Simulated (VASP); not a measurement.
# MgCdS4 (P4/mmm) in VASP: a series of runs, part 2 of 3

VASP 6.6.1. Earlier steps stand in the parts before.

## (4) Single point, PBE

File INCAR:

```
PREC = Accurate
ENCUT = 600
EDIFF = 1E-6
ISMEAR = 0
SIGMA = 0.1
LREAL = F
LASPH = T
NELM = 120
ALGO = Normal
ISIF = 2
LWAVE = F
LCHARG = F
GGA = PE
NBANDS = 36
GGA_COMPAT = F
```

File KPOINTS:

```
Automatic mesh
0
Gamma
  4 4 4
```

File POSCAR:

```
MgCdS4
1.0
    6.0412136385      0.0000000000      0.0000000000
    0.0000000000      6.0412136385      0.0000000000
    0.0000000000      0.0000000000      3.8041313563
Mg Cd S
1 1 4
Direct
    0.0000000000      0.0000000000      0.5000000000
    0.5000000000      0.5000000000      0.5000000000
    0.6719086736      0.0000000000      0.0000000000
    0.3280913264      0.0000000000      0.0000000000
    0.0000000000      0.3280913264      0.0000000000
    0.0000000000      0.6719086736      0.0000000000
```

Potentials or basis: VASP PAW PBE potentials, release 64 (Mg_sv, Cd_sv_GW, S).

Command:

```bash
cat potpaw_PBE.64/Mg_sv/POTCAR potpaw_PBE.64/Cd_sv_GW/POTCAR potpaw_PBE.64/S/POTCAR > POTCAR
mpirun -np 1 vasp_std > vasp.out
```

OUTCAR:

```text
PREC = Accurate
   ENCUT = 600
   EDIFF = 1E-6
   ISMEAR = 0
   LREAL = F
   LASPH = T
   NELM = 120
   ISIF = 2
   GGA = PE

 ion  position               nearest neighbor table
   1  0.000  0.000  0.500-
   2  0.500  0.500  0.500-
   3  0.672  0.000  0.000-   4 2.08
   4  0.328  0.000  0.000-   3 2.08
   5  0.000  0.328  0.000-   6 2.08
   6  0.000  0.672  0.000-   5 2.08

  LATTYP: Found a simple tetragonal cell.
 ALAT       =     6.0412136385
 C/A-ratio  =     0.6296965451

  Lattice vectors:

 A1 = (   6.0412136385,   0.0000000000,   0.0000000000)
 A2 = (   0.0000000000,   6.0412136385,   0.0000000000)
 A3 = (   0.0000000000,   0.0000000000,   3.8041313563)

Analysis of symmetry for initial positions (statically):
=====================================================================
 Subroutine PRICEL returns:
 Original cell was already a primitive cell.

 Routine SETGRP: Setting up the symmetry group for a
 simple tetragonal supercell.

 Subroutine GETGRP returns: Found 16 space group operations
 (whereof 16 operations were pure point group operations)
 out of a pool of 16 trial point group operations.

The static configuration has the point symmetry D_4h.

Analysis of symmetry for dynamics (positions and initial velocities):
=====================================================================
 Subroutine PRICEL returns:
 Original cell was already a primitive cell.

 Routine SETGRP: Setting up the symmetry group for a
 simple tetragonal supercell.

 Subroutine GETGRP returns: Found 16 space group operations
 (whereof 16 operations were pure point group operations)
 out of a pool of 16 trial point group operations.

The dynamic configuration has the point symmetry D_4h.

 Subroutine INISYM returns: Found 16 space group operations
 (whereof 16 operations are pure point group operations),
 and found     1 'primitive' translations

----------------------------------------------------------------------------------------

                                     Primitive cell

  volume of cell :     138.8366

  direct lattice vectors                    reciprocal lattice vectors
     6.041213639  0.000000000  0.000000000     0.165529653  0.000000000  0.000000000
     0.000000000  6.041213639  0.000000000     0.000000000  0.165529653  0.000000000
     0.000000000  0.000000000  3.804131356     0.000000000  0.000000000  0.262872100

  length of vectors
     6.041213639  6.041213639  3.804131356     0.165529653  0.165529653  0.262872100

  position of ions in fractional coordinates (direct lattice)
     0.000000000  0.000000000  0.500000000
     0.500000000  0.500000000  0.500000000
     0.671908674  0.000000000  0.000000000
     0.328091326  0.000000000  0.000000000
     0.000000000  0.328091326  0.000000000
     0.000000000  0.671908674  0.000000000

  ion indices of the primitive-cell ions
   primitive index   ion index
                 1           1
                 2           2
                 3           3
                 4           4
[... 22 lines left out ...]
     0.000000000  0.000000000  0.000000000

 Subroutine IBZKPT returns following result:
 ===========================================

 Found     18 irreducible k-points:

 Following reciprocal coordinates:
            Coordinates               Weight
  0.000000  0.000000  0.000000      1.000000
  0.250000  0.000000  0.000000      4.000000
  0.500000  0.000000  0.000000      2.000000
  0.250000  0.250000  0.000000      4.000000
  0.500000  0.250000  0.000000      4.000000
  0.500000  0.500000  0.000000      1.000000
[... 10 lines left out ...]
  0.500000  0.250000  0.500000      4.000000
  0.500000  0.500000  0.500000      1.000000
   k-points           NKPTS =     18   k-points in BZ     NKDIM =     18   number of bands    NBANDS=     36
   number of dos      NEDOS =    301   number of ions     NIONS =      6
   total plane-waves  NPLWV =  69120
   dimension x,y,z NGX =    48 NGY =   48 NGZ =   30
   dimension x,y,z NGXF=    96 NGYF=   96 NGZF=   60
   ions per type =               1   1   4
   NGX,Y,Z   is equivalent  to a cutoff of  13.21, 13.21, 13.11 a.u.
   NGXF,Y,Z  is equivalent  to a cutoff of  26.42, 26.42, 26.22 a.u.
 SYSTEM =  unknown system
   PREC   = accura    normal or accurate (medium, high low for compatibility)
   ISTART =      0    job   : 0-new  1-cont  2-samecut
   ICHARG =      2    charge: 1-file 2-atom 10-const
   ISPIN  =      1    spin polarized calculation?
   LNONCOLLINEAR =      F non collinear calculations
   LSORBIT =      F    spin-orbit coupling
   LASPH  =      T    aspherical Exc in radial PAW
   ENCUT  =  600.0 eV  44.10 Ry    6.64 a.u.  12.07 12.07  7.60*2*pi/ulx,y,z
   NELM   =    120;   NELMIN=  2; NELMDL= -5     # of ELM steps
   EDIFF  = 0.1E-05   stopping-criterion for ELM
   LREAL  =      F    real-space projection
   EDIFFG = 0.1E-04   stopping-criterion for IOM
   NSW    =      0    number of steps for IOM
   IBRION =     -1    ionic relax: 0-MD 1-quasi-New 2-CG
   NFREE  =      0    steps in history (QN), initial steepest desc. (CG)
   ISIF   =      2    stress and relaxation
   ISYM   =      2    0-nonsym 1-usesym 2-fastsym
   POTIM  = 0.5000    time-step for ionic-motion
   TEBEG  =    0.0;   TEEND  =   0.0 temperature during run
   PSTRESS=    0.0 pullay stress
   NELECT =      54.0000    total number of electrons
   NUPDOWN=      -1.0000    fix difference up-down
   EMIN   =  10.00;   EMAX   =-10.00  energy-range for DOS
   EFERMI =   0.00;   METHOD = LEGACY
   ISMEAR =     0;   SIGMA  =   0.10  broadening in eV -4-tet -1-fermi 0-gaus
   EFERMI_NEDOS =   21; number of points for ismear=-14 and -15
   IALGO  =     38    algorithm
   IMIX   =      4    mixing-type and parameters
     AMIX     =   0.40;   BMIX     =  1.00
     AMIX_MAG =   1.60;   BMIX_MAG =  1.00
  volume/ion in A,a.u.               =      23.14       156.15
  Fermi-wavevector in a.u.,A,eV,Ry     =   1.195010  2.258241 19.429777  1.428048
  Thomas-Fermi vector in A             =   2.330986
   LORBIT       =      0    0 simple, 1 ext, 2 COOP (PROOUT), +10 PAW based schemes
   GGA     = PE    functional components
   LHFCALC =     F    Hartree Fock is set to
   AEXX    =    0.0000 exact exchange contribution
   IVDW    =     0    specifies the selected vdW correction
   LEPSILON=     F    determine dielectric tensor
   LRPA    =     F    only Hartree local field effects (RPA)
 non-spin polarized calculation
 Gauss-broadening in eV      SIGMA  =   0.10
  energy-cutoff  :      600.00
  volume of cell :      138.84
 maximum number of plane-waves:      4660
   NGX = 25   NGY = 25   NGZ = 15

 number of electron      53.9999983 magnetization

 Free energy of the ion-electron system (eV)
  ---------------------------------------------------
  ext. energy  EPLUGINS =         0.00000000
  ---------------------------------------------------
  free energy    TOTEN  =       -18.63101639 eV

  energy without entropy =      -18.61494678  energy(sigma->0) =      -18.62298158

 E-fermi :   3.5734     XC(G=0):  -9.1739

 val. band max:        3.5674429663   @ k =   0.5000   0.2500   0.5000
 cond. band min:       3.5858525919   @ k =   0.5000   0.0000   0.2500
 fundamental gap:      0.0184096257
 Fermi energy:         3.5733723743

 k-point     1 :       0.0000    0.0000    0.0000
  band No.  band energies     occupation
      1     -97.9875      2.00000
      2     -72.8980      2.00000
      3     -59.0427      2.00000
      4     -59.0427      2.00000
      5     -59.0386      2.00000
      6     -39.6751      2.00000
[... 691 lines left out ...]
     35       9.0738      0.00000
     36       9.1108      0.00000

------------------------ aborting loop because EDIFF is reached ----------------------------------------

  FORCE on cell =-STRESS in cart. coord.  units (eV):
  Direction    XX          YY          ZZ          XY          YZ          ZX
  --------------------------------------------------------------------------------------
  -------------------------------------------------------------------------------------
  Total       -0.3334618     -0.3334618     -0.1823362      0.0000000      0.0000000     -0.0000000
  in kB       -3.8481566     -3.8481566     -2.1041640      0.0000000      0.0000000     -0.0000000
  external PRESSURE =      -3.2668258 kB  Pullay stress =       0.0000000 kB

 VOLUME and BASIS-vectors are now :
 -----------------------------------------------------------------------------
  energy-cutoff  :      600.00
  volume of cell :      138.84
      direct lattice vectors                 reciprocal lattice vectors
     6.041213639  0.000000000  0.000000000     0.165529653  0.000000000  0.000000000
     0.000000000  6.041213639  0.000000000     0.000000000  0.165529653  0.000000000
     0.000000000  0.000000000  3.804131356     0.000000000  0.000000000  0.262872100

 POSITION                                       TOTAL-FORCE (eV/Angst)
 -----------------------------------------------------------------------------------
      0.00000      0.00000      1.90207         0.000000      0.000000     -0.000000
      3.02061      3.02061      1.90207         0.000000      0.000000     -0.000000
      4.05914      0.00000      0.00000        -0.091738      0.000000      0.000000
      1.98207      0.00000      0.00000         0.091738      0.000000     -0.000000
      0.00000      1.98207      0.00000         0.000000      0.091738      0.000000
      0.00000      4.05914      0.00000         0.000000     -0.091738      0.000000
 -----------------------------------------------------------------------------------
    total drift:                                0.000000     -0.000000     -0.000000

  FREE ENERGIE OF THE ION-ELECTRON SYSTEM (eV)
  ---------------------------------------------------
  free  energy   TOTEN  =       -18.6310163878 eV

  energy  without entropy=      -18.6149467807  energy(sigma->0) =      -18.62298158
```

It took 58 s on 1 thread of AMD EPYC 9R45 (Zen 5), shared host; peak memory 0.29 GiB.

What came out:

* Free energy: -18.6310 eV
* Pressure: -0.3 GPa
* Largest force: 0.092 eV/Å
* Band gap on the k mesh: zero (band 27 reaches 3.77 eV, above the bottom of band 28 at 3.18 eV)

Forces in eV/Å, atoms in the order of the input:
```
Mg   0.000  0.000  0.000
Cd   0.000  0.000  0.000
S   -0.092  0.000  0.000
S    0.092  0.000  0.000
S    0.000  0.092  0.000
S    0.000 -0.092  0.000
```

Stress tensor (GPa, compression positive):
```
-0.38  0.00  0.00
 0.00 -0.38  0.00
 0.00  0.00 -0.21
```

Levels at points of the mesh, in eV from the Fermi level:
| k point | band 25 | band 26 | band 27 | band 28 | band 29 | band 30 |
| --- | --- | --- | --- | --- | --- | --- |
| (0.00, 0.00, 0.00) | -2.05 | -0.62 | -0.62 | 1.76 | 2.12 | 2.12 |
| (0.50, 0.00, 0.00) | -0.62 | -0.55 | -0.50 | -0.09 | 1.35 | 2.15 |
| (0.50, 0.50, 0.00) | -1.37 | -0.47 | -0.39 | -0.39 | 0.51 | 3.06 |
| (0.00, 0.00, 0.50) | -2.54 | -2.54 | 0.13 | 1.67 | 1.87 | 2.36 |
| (0.50, 0.00, 0.50) | -2.31 | -0.78 | 0.04 | 0.12 | 1.96 | 2.87 |
| (0.50, 0.50, 0.50) | -0.86 | -0.78 | -0.73 | -0.03 | -0.03 | 3.12 |

Caveat: the k points lie up to 0.41 Å⁻¹ apart; the cutoff is under 1.25 times the usual one of these potentials, so pressure, stress and relaxed cells hold a basis-set (Pulay) error.

[end of part 2 of 3]

The «fundamental gap» in VASP's log is the distance between the sampled levels on either side of the Fermi energy, which even a metal has on a finite mesh.

Refining the calculation:

There is a fault in the input of one of the VASP runs behind these results (MgCdS4, PBE, 4×4×4 mesh, Mg_sv Cd_sv_GW). ENCUT = 600 eV leaves little margin over the default cutoff (ENMAX) of the Mg_sv potential. An incomplete basis shows most in the stress, where it acts as a false pressure (Pulay stress), and so also in a relaxed cell. The usual choice for stresses is about 1.3 times the largest ENMAX.

So the calculation was run again with this line in the INCAR, and nothing else changed:

```
ENCUT = 650
```

|  | first run | second run |
| --- | --- | --- |
| pressure (GPa) | -0.33 | -0.26 |
| largest force on an atom (eV/Å) | 0.092 | 0.092 |

Here the changes are small in absolute terms, which could only be known by checking.

Both runs used VASP 6.6.1, the later one in a build with local bug fixes that don't change this comparison. The second took 120 s on one core of an Intel Xeon Platinum 8259CL, on a shared host.
